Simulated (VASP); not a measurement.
# Fe3Co2 (P-6m2) in VASP: notebook

Runs on Fe3Co2. Level: PBE. Tasks: single point.

All numbers are computed with VASP 6.6.1; they aren't measurements. Logs are shortened: lines on timing, memory, paths and dates and some standing lists are left out, and cuts for length are marked.

## (1) The cell of the first run

It takes space group P-6m2 (No. 187, hexagonal). Conventional cell: a = 2.501 Å, b = 2.501 Å, c = 20.268 Å, α = 90.00°, β = 90.00°, γ = 120.00°. Fe (site symmetry -6m2) has 6 Co at 2.49 Å and 6 Fe at 2.50 Å within 3.3 Å. Fe (site symmetry 3m) has 6 Co at 2.49 Å and 6 Fe at 2.50 Å within 3.3 Å. Fe (site symmetry 3m) has 9 Fe at 2.49 to 2.50 Å and 3 Co at 2.49 Å within 3.3 Å. Fe (site symmetry -6m2) has 12 Fe at 2.49 to 2.50 Å within 3.3 Å. Within 3.3 Å of Co (site symmetry 3m) lie 6 Fe at 2.49 Å and 6 Co at 2.50 Å. Co (site symmetry 3m) has 6 Fe at 2.49 Å and 6 Co at 2.50 Å within 3.3 Å.

## (2) Single point, PBE, collinear spin, ferromagnetic start

INCAR

```
SYSTEM = Fe3Co2
ALGO = Normal
EDIFF = 1E-7
ENCUT = 520
GGA = PE
ISIF = 2
ISMEAR = 0
ISPIN = 2
LASPH = .True.
LCHARG = .False.
LMAXMIX = 4
LORBIT = 11
LREAL = .False.
LWAVE = .False.
MAGMOM = 4 4 4 4 4 4 3 3 3 3
NBANDS = 57
NELM = 150
PREC = Accurate
SIGMA = 0.1
```

KPOINTS

```
k-points
0
Gamma
  6 6 1
  0 0 0
```

POSCAR

```
Fe3Co2
1.0
    2.5014578200      0.0000000000      0.0000000000
   -1.2507289100      2.1663260200      0.0000000000
    0.0000000000      0.0000000000     20.2679368200
Fe Co
6 4
Direct
    0.3333333300      0.6666666700      0.0000000000
    0.3333333300      0.6666666700      0.2000000000
    0.3333333300      0.6666666700      0.4000000000
    0.3333333300      0.6666666700      0.6000000000
    0.3333333300      0.6666666700      0.8000000000
    0.6666666700      0.3333333300      0.5000000000
    0.6666666700      0.3333333300      0.1000000000
    0.6666666700      0.3333333300      0.3000000000
    0.6666666700      0.3333333300      0.7000000000
    0.6666666700      0.3333333300      0.9000000000
```

Potentials or basis: VASP PAW PBE potentials, release 64 (Fe, Co).

Run with:

```bash
cat potpaw_PBE.64/Fe/POTCAR potpaw_PBE.64/Co/POTCAR > POTCAR
mpirun -np 1 vasp_std > vasp.out
```

OUTCAR:

```text
SYSTEM = Fe3Co2
   EDIFF = 1E-7
   ENCUT = 520
   GGA = PE
   ISIF = 2
   ISMEAR = 0
   ISPIN = 2
   LASPH = .True.
   LORBIT = 11
   LREAL = .False.
   NELM = 150
   PREC = Accurate

 ion  position               nearest neighbor table
   1  0.333  0.667  0.000-   7 2.49  10 2.49   7 2.49  10 2.49   7 2.49  10 2.49
   2  0.333  0.667  0.200-   8 2.49   7 2.49   8 2.49   7 2.49   8 2.49   7 2.49
   3  0.333  0.667  0.400-   6 2.49   8 2.49   6 2.49   8 2.49   6 2.49   8 2.49
   4  0.333  0.667  0.600-   6 2.49   9 2.49   6 2.49   9 2.49   6 2.49   9 2.49
   5  0.333  0.667  0.800-   9 2.49  10 2.49   9 2.49  10 2.49   9 2.49  10 2.49
   6  0.667  0.333  0.500-   3 2.49   4 2.49   3 2.49   4 2.49   3 2.49   4 2.49
   7  0.667  0.333  0.100-   1 2.49   2 2.49   1 2.49   2 2.49   1 2.49   2 2.49
   8  0.667  0.333  0.300-   2 2.49   3 2.49   2 2.49   3 2.49   2 2.49   3 2.49
   9  0.667  0.333  0.700-   5 2.49   4 2.49   5 2.49   4 2.49   5 2.49   4 2.49
  10  0.667  0.333  0.900-   1 2.49   5 2.49   1 2.49   5 2.49   1 2.49   5 2.49

  LATTYP: Found a hexagonal cell.
 ALAT       =     2.5014578200
 C/A-ratio  =     8.1024499626

  Lattice vectors:

 A1 = (   2.5014578200,   0.0000000000,   0.0000000000)
 A2 = (  -1.2507289100,   2.1663260200,   0.0000000000)
 A3 = (   0.0000000000,   0.0000000000,  20.2679368200)

Analysis of symmetry for initial positions (statically):
=====================================================================
 Subroutine PRICEL returns:
 Original cell was already a primitive cell.

 Routine SETGRP: Setting up the symmetry group for a
 hexagonal supercell.

 Subroutine GETGRP returns: Found 12 space group operations
 (whereof 12 operations were pure point group operations)
 out of a pool of 24 trial point group operations.

The static configuration has the point symmetry D_3h.

Analysis of symmetry for dynamics (positions and initial velocities):
=====================================================================
 Subroutine PRICEL returns:
 Original cell was already a primitive cell.

 Routine SETGRP: Setting up the symmetry group for a
 hexagonal supercell.

 Subroutine GETGRP returns: Found 12 space group operations
 (whereof 12 operations were pure point group operations)
 out of a pool of 24 trial point group operations.

The dynamic configuration has the point symmetry D_3h.

Analysis of structural, dynamic, and magnetic symmetry:
=====================================================================
 Subroutine PRICEL returns:
 Original cell was already a primitive cell.

 Routine SETGRP: Setting up the symmetry group for a
 hexagonal supercell.

 Subroutine GETGRP returns: Found 12 space group operations
 (whereof 12 operations were pure point group operations)
 out of a pool of 24 trial point group operations.

The overall configuration has the point symmetry D_3h.

 Subroutine INISYM returns: Found 12 space group operations
 (whereof 12 operations are pure point group operations),
 and found     1 'primitive' translations

----------------------------------------------------------------------------------------

                                     Primitive cell

  volume of cell :     109.8314

  direct lattice vectors                    reciprocal lattice vectors
     2.501457820  0.000000000  0.000000000     0.399766885  0.230805518  0.000000000
    -1.250728910  2.166326020  0.000000000     0.000000000  0.461611037  0.000000000
     0.000000000  0.000000000 20.267936820     0.000000000  0.000000000  0.049339013

  length of vectors
     2.501457820  2.501457821 20.267936820     0.461611037  0.461611037  0.049339013

  position of ions in fractional coordinates (direct lattice)
     0.333333330  0.666666670  0.000000000
     0.333333330  0.666666670  0.200000000
     0.333333330  0.666666670  0.400000000
     0.333333330  0.666666670  0.600000000
     0.333333330  0.666666670  0.800000000
     0.666666670  0.333333330  0.500000000
     0.666666670  0.333333330  0.100000000
     0.666666670  0.333333330  0.300000000
     0.666666670  0.333333330  0.700000000
     0.666666670  0.333333330  0.900000000

  ion indices of the primitive-cell ions
[... 57 lines left out ...]
   ISTART =      0    job   : 0-new  1-cont  2-samecut
   ICHARG =      2    charge: 1-file 2-atom 10-const
   ISPIN  =      2    spin polarized calculation?
   LNONCOLLINEAR =      F non collinear calculations
   LSORBIT =      F    spin-orbit coupling
   LASPH  =      T    aspherical Exc in radial PAW
   ENCUT  =  520.0 eV  38.22 Ry    6.18 a.u.   4.65  4.65 37.68*2*pi/ulx,y,z
   NELM   =    150;   NELMIN=  2; NELMDL= -5     # of ELM steps
   EDIFF  = 0.1E-06   stopping-criterion for ELM
   LREAL  =      F    real-space projection
   EDIFFG = 0.1E-05   stopping-criterion for IOM
   NSW    =      0    number of steps for IOM
   IBRION =     -1    ionic relax: 0-MD 1-quasi-New 2-CG
   NFREE  =      0    steps in history (QN), initial steepest desc. (CG)
   ISIF   =      2    stress and relaxation
   ISYM   =      2    0-nonsym 1-usesym 2-fastsym
   POTIM  = 0.5000    time-step for ionic-motion
   TEBEG  =    0.0;   TEEND  =   0.0 temperature during run
   PSTRESS=    0.0 pullay stress
   NELECT =      84.0000    total number of electrons
   NUPDOWN=      -1.0000    fix difference up-down
   EMIN   =  10.00;   EMAX   =-10.00  energy-range for DOS
   EFERMI =   0.00;   METHOD = LEGACY
   ISMEAR =     0;   SIGMA  =   0.10  broadening in eV -4-tet -1-fermi 0-gaus
   EFERMI_NEDOS =   21; number of points for ismear=-14 and -15
   IALGO  =     38    algorithm
   IMIX   =      4    mixing-type and parameters
     AMIX     =   0.40;   BMIX     =  1.00
     AMIX_MAG =   1.60;   BMIX_MAG =  1.00
  volume/ion in A,a.u.               =      10.98        74.12
  Fermi-wavevector in a.u.,A,eV,Ry     =   1.497129  2.829163 30.496013  2.241394
  Thomas-Fermi vector in A             =   2.609056
   LORBIT       =     11    0 simple, 1 ext, 2 COOP (PROOUT), +10 PAW based schemes
   GGA     = PE    functional components
   LHFCALC =     F    Hartree Fock is set to
   AEXX    =    0.0000 exact exchange contribution
   IVDW    =     0    specifies the selected vdW correction
   LEPSILON=     F    determine dielectric tensor
   LRPA    =     F    only Hartree local field effects (RPA)
 spin polarized calculation
 Gauss-broadening in eV      SIGMA  =   0.10
  energy-cutoff  :      520.00
  volume of cell :      109.83
 maximum number of plane-waves:      2991
 NGX is ok and might be reduce to    20
   NGX =  9   NGY =  9   NGZ = 75

 number of electron      84.0000001 magnetization      21.7695257

 Free energy of the ion-electron system (eV)
  ---------------------------------------------------
  ext. energy  EPLUGINS =         0.00000000
  ---------------------------------------------------
  free energy    TOTEN  =       -76.22113828 eV

  energy without entropy =      -76.13602220  energy(sigma->0) =      -76.17858024

 E-fermi :   7.7691     XC(G=0): -13.3015

 val. band max:        7.7542802756   @ k =   0.3333   0.1667   0.0000
 cond. band min:       7.7815721246   @ k =   0.1667  -0.0000   0.0000
 fundamental gap:      0.0272918490
 Fermi energy:         7.7691177833

 spin component 1

 k-point     1 :       0.0000    0.0000    0.0000
  band No.  band energies     occupation
      1      -1.0243      1.00000
      2      -0.6259      1.00000
      3      -0.6224      1.00000
      4       0.4802      1.00000
      5       0.4919      1.00000
      6       1.8769      1.00000
[... 388 lines left out ...]
     53      13.0746      0.00000
     54      13.3446      0.00000
 Fermi energy:         7.7691177833

 spin component 2

 k-point     1 :       0.0000    0.0000    0.0000
  band No.  band energies     occupation
      1      -0.8206      1.00000
      2      -0.4398      1.00000
      3      -0.3915      1.00000
      4       0.6822      1.00000
      5       0.7536      1.00000
      6       2.2937      1.00000
[... 388 lines left out ...]
     53      14.2742      0.00000
     54      14.3195      0.00000
 [bands above 54 left out]

------------------------ aborting loop because EDIFF is reached ----------------------------------------

  FORCE on cell =-STRESS in cart. coord.  units (eV):
  Direction    XX          YY          ZZ          XY          YZ          ZX
  --------------------------------------------------------------------------------------
  -------------------------------------------------------------------------------------
  Total        5.8509831      5.8509831     10.4110602      0.0000000      0.0000000      0.0000000
  in kB       85.3518390     85.3518391    151.8724493      0.0000000      0.0000000      0.0000000
  external PRESSURE =     107.5253758 kB  Pullay stress =       0.0000000 kB

 VOLUME and BASIS-vectors are now :
 -----------------------------------------------------------------------------
  energy-cutoff  :      520.00
  volume of cell :      109.83
      direct lattice vectors                 reciprocal lattice vectors
     2.501457820  0.000000000  0.000000000     0.399766885  0.230805518  0.000000000
    -1.250728910  2.166326020  0.000000000     0.000000000  0.461611037  0.000000000
     0.000000000  0.000000000 20.267936820     0.000000000  0.000000000  0.049339013

 POSITION                                       TOTAL-FORCE (eV/Angst)
 -----------------------------------------------------------------------------------
     -0.00000      1.44422      0.00000         0.000000      0.000000     -0.000000
     -0.00000      1.44422      4.05359        -0.000000      0.000000      0.063397
     -0.00000      1.44422      8.10717         0.000000     -0.000000     -0.596281
     -0.00000      1.44422     12.16076         0.000000     -0.000000      0.596281
     -0.00000      1.44422     16.21435        -0.000000      0.000000     -0.063397
      1.25073      0.72211     10.13397         0.000000      0.000000     -0.000000
      1.25073      0.72211      2.02679        -0.000000     -0.000000     -0.021861
      1.25073      0.72211      6.08038         0.000000      0.000000      0.042186
      1.25073      0.72211     14.18756         0.000000     -0.000000     -0.042186
      1.25073      0.72211     18.24114        -0.000000      0.000000      0.021861
 -----------------------------------------------------------------------------------
    total drift:                                0.000001     -0.000001      0.000000

  FREE ENERGIE OF THE ION-ELECTRON SYSTEM (eV)
  ---------------------------------------------------
  free  energy   TOTEN  =       -76.2211382850 eV

  energy  without entropy=      -76.1360221990  energy(sigma->0) =      -76.17858024

 total charge

# of ion       s       p       d       tot
------------------------------------------
    1        0.502   0.537   6.263   7.302
    2        0.502   0.536   6.262   7.300
    3        0.508   0.550   6.266   7.324
    4        0.508   0.550   6.266   7.324
    5        0.502   0.536   6.262   7.300
    6        0.514   0.564   6.270   7.347
    7        0.497   0.525   7.276   8.298
    8        0.497   0.523   7.281   8.301
    9        0.497   0.523   7.281   8.301
   10        0.497   0.525   7.276   8.298
--------------------------------------------------
tot          5.023   5.370  66.703  77.096

 magnetization (x)

# of ion       s       p       d       tot
------------------------------------------
    1       -0.010  -0.025   2.534   2.499
    2       -0.009  -0.023   2.549   2.517
    3       -0.013  -0.027   2.544   2.504
    4       -0.013  -0.027   2.544   2.504
    5       -0.009  -0.023   2.549   2.517
    6       -0.016  -0.034   2.535   2.484
    7       -0.020  -0.048   1.738   1.670
    8       -0.020  -0.045   1.717   1.652
    9       -0.020  -0.045   1.717   1.652
   10       -0.020  -0.048   1.738   1.670
--------------------------------------------------
tot         -0.150  -0.347  22.167  21.671
```

Wall time 11 min (1 thread of Oxide Virtual Turin-like, shared host); peak memory 0.29 GiB.

Results:

```yaml
Free_energy: -76.2211 eV
Pressure: 10.8 GPa
Largest_force: 0.596 eV/Å
Net_moment: 21.77 μB per cell
Site_moments: Fe +2.50, +2.52, +2.48 (equal values listed once); Co +1.67, +1.65 (equal values listed once) μB
Valence_electrons_inside_the_program's_atomic_spheres: Fe 7.30, 7.32, 7.35 (equal values listed once); Co 8.30
```

Forces on the atoms (eV/Å):
```
Fe   0.000  0.000  0.000
Fe   0.000  0.000  0.063
Fe   0.000  0.000 -0.596
Fe   0.000  0.000  0.596
Fe   0.000  0.000 -0.063
Fe   0.000  0.000  0.000
Co   0.000  0.000 -0.022
Co   0.000  0.000  0.042
Co   0.000  0.000 -0.042
Co   0.000  0.000  0.022
```

Caveat: the k points lie up to 0.48 Å⁻¹ apart; the highest band isn't always empty, so the run may have too few bands.

(Continued in part 2 of 2.)

A closer look at the VASP input:

There is a warning in the output of the VASP run above:

```
Your highest band is occupied at some k-points! Unless you are
performing a calculation for an insulator or semiconductor, without
unoccupied bands, you have included TOO FEW BANDS!! Please increase
the parameter NBANDS in file INCAR to ensure that the highest band
is unoccupied at all k-points. It is always recommended to include
a few unoccupied bands to accelerate the convergence of
molecular-dynamics runs (even for insulators or semiconductors),
since the presence of unoccupied bands improves wavefunction
prediction and helps to suppress 'band-crossings'.
```

With 57 bands the highest one wasn't always empty. A run without an empty band can't tell whether further states should be occupied, and if they should, its results are off.

So the calculation was run again with this line in the INCAR, and nothing else changed:

```
NBANDS = 80
```

The warning no longer appears.

|  | first run | second run |
| --- | --- | --- |
| energy per atom, σ → 0 (eV) | -7.6179 | -7.6208 |
| pressure (GPa) | 10.75 | 11.06 |
| size of the cell's net moment (μB) | 21.77 | 21.95 |
| largest force on an atom, counting any that are held fixed (eV/Å) | 0.596 | 0.599 |

With the change the net moment rises by 0.18 μB and the pressure rises by 0.31 GPa. As far as this setting goes, the second run's values are the better ones. The other settings and the input cell are as before, and weren't tested.

Both runs used VASP 6.6.1, the later one in a build with local bug fixes that don't change this comparison. The second took 13 min on one core of an Intel Xeon Platinum 8375C, on a shared host.
